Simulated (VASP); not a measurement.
# MgO (P-6m2) in VASP: a series of runs

Runs on MgO. Level: LDA. Tasks: single point.

All numbers are computed with VASP 6.6.1; they aren't measurements. Logs are shortened: lines on timing, memory, paths and dates and some standing lists are left out, and cuts for length are marked.

## 1. The cell of the first run

The structure is hexagonal, space group P-6m2 (No. 187). The conventional cell has a = 2.938 Å, b = 2.938 Å, c = 2.760 Å, α = 90.00°, β = 90.00°, γ = 120.00°. Mg (site symmetry -6m2) has 6 O at 2.19 Å and 2 Mg at 2.76 Å within 2.9 Å. O (site symmetry -6m2) has 6 Mg at 2.19 Å and 2 O at 2.76 Å within 2.9 Å.

## 2. Single point, LDA (strain +0.000 along x and y, +0.030 along z)

INCAR

```
SYSTEM = MgO
ALGO = Normal
EDIFF = 1E-6
ENCUT = 600
GGA = CA
GGA_COMPAT = .FALSE.
ISIF = 2
ISMEAR = 0
LASPH = .TRUE.
LCHARG = .FALSE.
LREAL = .FALSE.
LWAVE = .FALSE.
NBANDS = 15
NELM = 120
PREC = Accurate
SIGMA = 0.05
```

KPOINTS

```
k-points
0
G
  9 9 8
  0 0 0
```

POSCAR

```
MgO
1.0
    2.9380209034      0.0000000000      0.0000000000
   -1.4690104517      2.5444007392      0.0000000000
    0.0000000000      0.0000000000      2.7600704000
Mg O
1 1
Direct
    0.0000000000      0.0000000000      0.0000000000
    0.3333333333      0.6666666667      0.5000000000
```

Potentials or basis: VASP PAW LDA potentials, release 64 (Mg_sv, O).

Launch:

```console
cat potpaw_LDA.64/Mg_sv/POTCAR potpaw_LDA.64/O/POTCAR > POTCAR
mpirun -np 1 vasp_std > vasp.out
```

OUTCAR:

```text
SYSTEM = MgO
   EDIFF = 1E-6
   ENCUT = 600
   GGA = CA
   ISIF = 2
   ISMEAR = 0
   LASPH = .TRUE.
   LREAL = .FALSE.
   NELM = 120
   PREC = Accurate

 ion  position               nearest neighbor table
   1  0.000  0.000  0.000-
   2  0.333  0.667  0.500-

  LATTYP: Found a hexagonal cell.
 ALAT       =     2.9380209034
 C/A-ratio  =     0.9394318457

  Lattice vectors:

 A1 = (   2.9380209034,   0.0000000000,   0.0000000000)
 A2 = (  -1.4690104517,   2.5444007392,   0.0000000000)
 A3 = (   0.0000000000,   0.0000000000,   2.7600704000)

Analysis of symmetry for initial positions (statically):
=====================================================================
 Subroutine PRICEL returns:
 Original cell was already a primitive cell.

 Routine SETGRP: Setting up the symmetry group for a
 hexagonal supercell.

 Subroutine GETGRP returns: Found 12 space group operations
 (whereof 12 operations were pure point group operations)
 out of a pool of 24 trial point group operations.

The static configuration has the point symmetry D_3h.

Analysis of symmetry for dynamics (positions and initial velocities):
=====================================================================
 Subroutine PRICEL returns:
 Original cell was already a primitive cell.

 Routine SETGRP: Setting up the symmetry group for a
 hexagonal supercell.

 Subroutine GETGRP returns: Found 12 space group operations
 (whereof 12 operations were pure point group operations)
 out of a pool of 24 trial point group operations.

The dynamic configuration has the point symmetry D_3h.

 Subroutine INISYM returns: Found 12 space group operations
 (whereof 12 operations are pure point group operations),
 and found     1 'primitive' translations

----------------------------------------------------------------------------------------

                                     Primitive cell

  volume of cell :      20.6329

  direct lattice vectors                    reciprocal lattice vectors
     2.938020903  0.000000000  0.000000000     0.340365175  0.196509926  0.000000000
    -1.469010452  2.544400739  0.000000000     0.000000000  0.393019851  0.000000000
     0.000000000  0.000000000  2.760070400     0.000000000  0.000000000  0.362309599

  length of vectors
     2.938020903  2.938020903  2.760070400     0.393019851  0.393019851  0.362309599

  position of ions in fractional coordinates (direct lattice)
     0.000000000  0.000000000  0.000000000
     0.333333333  0.666666667  0.500000000

  ion indices of the primitive-cell ions
   primitive index   ion index
                 1           1
                 2           2

----------------------------------------------------------------------------------------

 KPOINTS: k-points

Automatic generation of k-mesh.
 Grid dimensions read from file:
 generate k-points for:    9    9    8

 Generating k-lattice:

  Cartesian coordinates                     Fractional coordinates (reciprocal lattice)
     0.037818353  0.021834436  0.000000000     0.111111111 -0.000000000  0.000000000
     0.000000000  0.043668872  0.000000000     0.000000000  0.111111111  0.000000000
     0.000000000  0.000000000  0.045288700     0.000000000  0.000000000  0.125000000

  Length of vectors
     0.043668872  0.043668872  0.045288700

  Shift w.r.t. Gamma in fractional coordinates (k-lattice)
     0.000000000  0.000000000  0.000000000

 Subroutine IBZKPT returns following result:
 ===========================================

 Found     60 irreducible k-points:

 Following reciprocal coordinates:
            Coordinates               Weight
  0.000000  0.000000  0.000000      1.000000
  0.111111  0.000000  0.000000      6.000000
  0.222222  0.000000  0.000000      6.000000
  0.333333  0.000000  0.000000      6.000000
  0.444444  0.000000  0.000000      6.000000
  0.111111  0.111111  0.000000      6.000000
[... 16 lines left out ...]
  0.333333  0.222222  0.125000     24.000000
  0.333333  0.333333  0.125000      4.000000
 [... further k-points ...]
   k-points           NKPTS =     60   k-points in BZ     NKDIM =     60   number of bands    NBANDS=     15
   number of dos      NEDOS =    301   number of ions     NIONS =      2
   total plane-waves  NPLWV =  13824
   dimension x,y,z NGX =    24 NGY =   24 NGZ =   24
   dimension x,y,z NGXF=    48 NGYF=   48 NGZF=   48
   ions per type =               1   1
   NGX,Y,Z   is equivalent  to a cutoff of  13.58, 13.58, 14.46 a.u.
   NGXF,Y,Z  is equivalent  to a cutoff of  27.16, 27.16, 28.91 a.u.
 SYSTEM =  MgO
   PREC   = accura    normal or accurate (medium, high low for compatibility)
   ISTART =      0    job   : 0-new  1-cont  2-samecut
   ICHARG =      2    charge: 1-file 2-atom 10-const
   ISPIN  =      1    spin polarized calculation?
   LNONCOLLINEAR =      F non collinear calculations
   LSORBIT =      F    spin-orbit coupling
   LASPH  =      T    aspherical Exc in radial PAW
   ENCUT  =  600.0 eV  44.10 Ry    6.64 a.u.   5.87  5.87  5.51*2*pi/ulx,y,z
   NELM   =    120;   NELMIN=  2; NELMDL= -5     # of ELM steps
   EDIFF  = 0.1E-05   stopping-criterion for ELM
   LREAL  =      F    real-space projection
   EDIFFG = 0.1E-04   stopping-criterion for IOM
   NSW    =      0    number of steps for IOM
   IBRION =     -1    ionic relax: 0-MD 1-quasi-New 2-CG
   NFREE  =      0    steps in history (QN), initial steepest desc. (CG)
   ISIF   =      2    stress and relaxation
   ISYM   =      2    0-nonsym 1-usesym 2-fastsym
   POTIM  = 0.5000    time-step for ionic-motion
   TEBEG  =    0.0;   TEEND  =   0.0 temperature during run
   PSTRESS=    0.0 pullay stress
   NELECT =      16.0000    total number of electrons
   NUPDOWN=      -1.0000    fix difference up-down
   EMIN   =  10.00;   EMAX   =-10.00  energy-range for DOS
   EFERMI =   0.00;   METHOD = LEGACY
   ISMEAR =     0;   SIGMA  =   0.05  broadening in eV -4-tet -1-fermi 0-gaus
   EFERMI_NEDOS =   21; number of points for ismear=-14 and -15
   IALGO  =     38    algorithm
   IMIX   =      4    mixing-type and parameters
     AMIX     =   0.40;   BMIX     =  1.00
     AMIX_MAG =   1.60;   BMIX_MAG =  1.00
  volume/ion in A,a.u.               =      10.32        69.62
  Fermi-wavevector in a.u.,A,eV,Ry     =   1.504047  2.842236 30.778505  2.262156
  Thomas-Fermi vector in A             =   2.615077
   LORBIT       =      0    0 simple, 1 ext, 2 COOP (PROOUT), +10 PAW based schemes
   GGA     = CA    functional components
   LHFCALC =     F    Hartree Fock is set to
   AEXX    =    0.0000 exact exchange contribution
   IVDW    =     0    specifies the selected vdW correction
   LEPSILON=     F    determine dielectric tensor
   LRPA    =     F    only Hartree local field effects (RPA)
 non-spin polarized calculation
 Gauss-broadening in eV      SIGMA  =   0.05
  energy-cutoff  :      600.00
  volume of cell :       20.63
 maximum number of plane-waves:       705
 NGX is ok and might be reduce to    24
   NGX = 11   NGY = 11   NGZ = 11

 number of electron      15.9999963 magnetization

 Free energy of the ion-electron system (eV)
  ---------------------------------------------------
  ext. energy  EPLUGINS =         0.00000000
  ---------------------------------------------------
  free energy    TOTEN  =       -12.45054830 eV

  energy without entropy =      -12.45054830  energy(sigma->0) =      -12.45054830

 E-fermi :   2.9805     XC(G=0): -11.4111

 val. band max:        2.5197742330   @ k =   0.0000   0.0000   0.5000
 cond. band min:       5.1883045194   @ k =   0.0000   0.0000   0.0000
 fundamental gap:      2.6685302864
 Fermi energy:         2.9805345833

 k-point     1 :       0.0000    0.0000    0.0000
  band No.  band energies     occupation
      1     -69.9771      2.00000
      2     -37.4644      2.00000
      3     -37.4644      2.00000
      4     -37.3993      2.00000
      5     -14.4696      2.00000
      6       1.8562      2.00000
      7       2.0815      2.00000
      8       2.0815      2.00000
      9       5.1883      0.00000
     10      13.9108      0.00000
     11      17.9733      0.00000
     12      17.9733      0.00000
     13      22.0544      0.00000
     14      22.0989      0.00000
     15      24.2100      0.00000

 k-point     2 :       0.1111    0.0000    0.0000
  band No.  band energies     occupation
      1     -69.9763      2.00000
      2     -37.4729      2.00000
      3     -37.4664      2.00000
      4     -37.3983      2.00000
      5     -14.3575      2.00000
      6       1.2689      2.00000
      7       1.9004      2.00000
      8       1.9894      2.00000
      9       5.9316      0.00000
     10      14.0188      0.00000
     11      16.6901      0.00000
     12      18.2481      0.00000
     13      21.8567      0.00000
     14      23.0805      0.00000
     15      24.4599      0.00000

 k-point     3 :       0.2222    0.0000    0.0000
  band No.  band energies     occupation
      1     -69.9742      2.00000
      2     -37.4943      2.00000
      3     -37.4714      2.00000
      4     -37.3958      2.00000
      5     -14.0584      2.00000
      6      -0.1500      2.00000
      7       1.7666      2.00000
      8       2.0155      2.00000
      9       7.1902      0.00000
     10      13.6063      0.00000
     11      15.7469      0.00000
     12      18.8742      0.00000
     13      21.3216      0.00000
     14      22.6976      0.00000
     15      25.3580      0.00000

 k-point     4 :       0.3333    0.0000    0.0000
  band No.  band energies     occupation
      1     -69.9717      2.00000
      2     -37.5187      2.00000
      3     -37.4770      2.00000
      4     -37.3929      2.00000
      5     -13.6867      2.00000
      6      -1.4013      2.00000
      7       1.5293      2.00000
      8       2.1524      2.00000
      9       8.2573      0.00000
     10      12.7640      0.00000
     11      15.5429      0.00000
     12      19.4386      0.00000
     13      20.6612      0.00000
     14      22.8334      0.00000
     15      26.6670      0.00000
[... 307 lines left out ...]
 k-point    22 :       0.2222    0.2222    0.1250
  band No.  band energies     occupation
      1     -69.9694      2.00000
      2     -37.5180      2.00000
      3     -37.4874      2.00000
      4     -37.4041      2.00000
      5     -13.4256      2.00000
      6      -1.2634      2.00000
      7       0.6749      2.00000
      8       1.5753      2.00000
      9       9.4217      0.00000
     10      12.8956      0.00000
     11      15.6115      0.00000
     12      17.8731      0.00000
     13      20.6113      0.00000
     14      22.3507      0.00000
     15      26.0319      0.00000

 k-point    23 :       0.3333    0.2222    0.1250
  band No.  band energies     occupation
      1     -69.9681      2.00000
      2     -37.5234      2.00000
      3     -37.4966      2.00000
      4     -37.4024      2.00000
      5     -13.2291      2.00000
      6      -1.4882      2.00000
      7       0.0895      2.00000
      8       1.6954      2.00000
      9      10.0566      0.00000
     10      12.9081      0.00000
     11      14.8265      0.00000
     12      18.5713      0.00000
     13      19.7234      0.00000
     14      23.2441      0.00000
     15      25.8054      0.00000

 k-point    24 :       0.3333    0.3333    0.1250
  band No.  band energies     occupation
      1     -69.9677      2.00000
      2     -37.5154      2.00000
      3     -37.5098      2.00000
      4     -37.4019      2.00000
      5     -13.1618      2.00000
      6      -0.8958      2.00000
      7      -0.8701      2.00000
      8       1.7374      2.00000
      9      10.4224      0.00000
     10      13.5393      0.00000
     11      13.9450      0.00000
     12      18.9550      0.00000
     13      19.4097      0.00000
     14      23.7073      0.00000
     15      25.3415      0.00000

 [... further k-points ...]
[... 5 lines left out ...]
  --------------------------------------------------------------------------------------
  -------------------------------------------------------------------------------------
  Total       -0.9805627     -0.9805627     -3.1264804      0.0000000      0.0000000      0.0000000
  in kB      -76.1421979    -76.1421979   -242.7759901      0.0000000      0.0000000      0.0000000
  external PRESSURE =    -131.6867953 kB  Pullay stress =       0.0000000 kB

 VOLUME and BASIS-vectors are now :
 -----------------------------------------------------------------------------
  energy-cutoff  :      600.00
  volume of cell :       20.63
      direct lattice vectors                 reciprocal lattice vectors
     2.938020903  0.000000000  0.000000000     0.340365175  0.196509926  0.000000000
    -1.469010452  2.544400739  0.000000000     0.000000000  0.393019851  0.000000000
     0.000000000  0.000000000  2.760070400     0.000000000  0.000000000  0.362309599

 POSITION                                       TOTAL-FORCE (eV/Angst)
 -----------------------------------------------------------------------------------
      0.00000      0.00000      0.00000        -0.000000      0.000000      0.000000
     -0.00000      1.69627      1.38004         0.000000     -0.000000      0.000000
 -----------------------------------------------------------------------------------
    total drift:                                0.000000     -0.000000     -0.000000

  FREE ENERGIE OF THE ION-ELECTRON SYSTEM (eV)
  ---------------------------------------------------
  free  energy   TOTEN  =       -12.4505483048 eV

  energy  without entropy=      -12.4505483048  energy(sigma->0) =      -12.45054830
```

Wall time 6.3 s (1 thread of Intel Xeon 6975P-C (Granite Rapids), shared host); peak memory 0.13 GiB.

What came out:

```yaml
Free_energy: -12.4505 eV
Pressure: -13.2 GPa
Band_gap_on_the_k_mesh: 2.67 eV, indirect (least direct gap 3.11 eV)
```

Stress tensor (GPa, compression positive):
```
 -7.61   0.00   0.00
  0.00  -7.61   0.00
  0.00   0.00 -24.28
```

Caveat: the cell differs from its parent crystal (strain +0.000 along x and y, +0.030 along z); the cutoff is under 1.25 times the usual one of these potentials, so pressure, stress and relaxed cells hold a basis-set (Pulay) error. A k mesh can miss the band edges.

(Continued in part 2 of 2.)

Checking the settings:

A setting needs another look in one of the VASP runs behind these results (MgO, LDA, 9×9×8 mesh, Mg_sv). ENCUT = 600 eV leaves little margin over the default cutoff (ENMAX) of the Mg_sv potential. An incomplete basis shows most in the stress, where it acts as a false pressure (Pulay stress), and so also in a relaxed cell. The usual choice for stresses is about 1.3 times the largest ENMAX.

So the calculation was run again with this line in the INCAR, and nothing else changed:

```
ENCUT = 650
```

|  | first run | second run |
| --- | --- | --- |
| pressure (GPa) | -13.17 | -13.48 |
| gap on the k mesh (eV) | 2.67 | 2.67 |

With the change the pressure falls by 0.31 GPa. As far as this setting goes, the second run's values are the better ones. The other settings and the input cell are as before, and weren't tested.

Both runs used VASP 6.6.1, the later one in a build with local bug fixes that don't change this comparison. The second took 6 s on one core of an Intel Xeon 6975P-C, on a shared host.
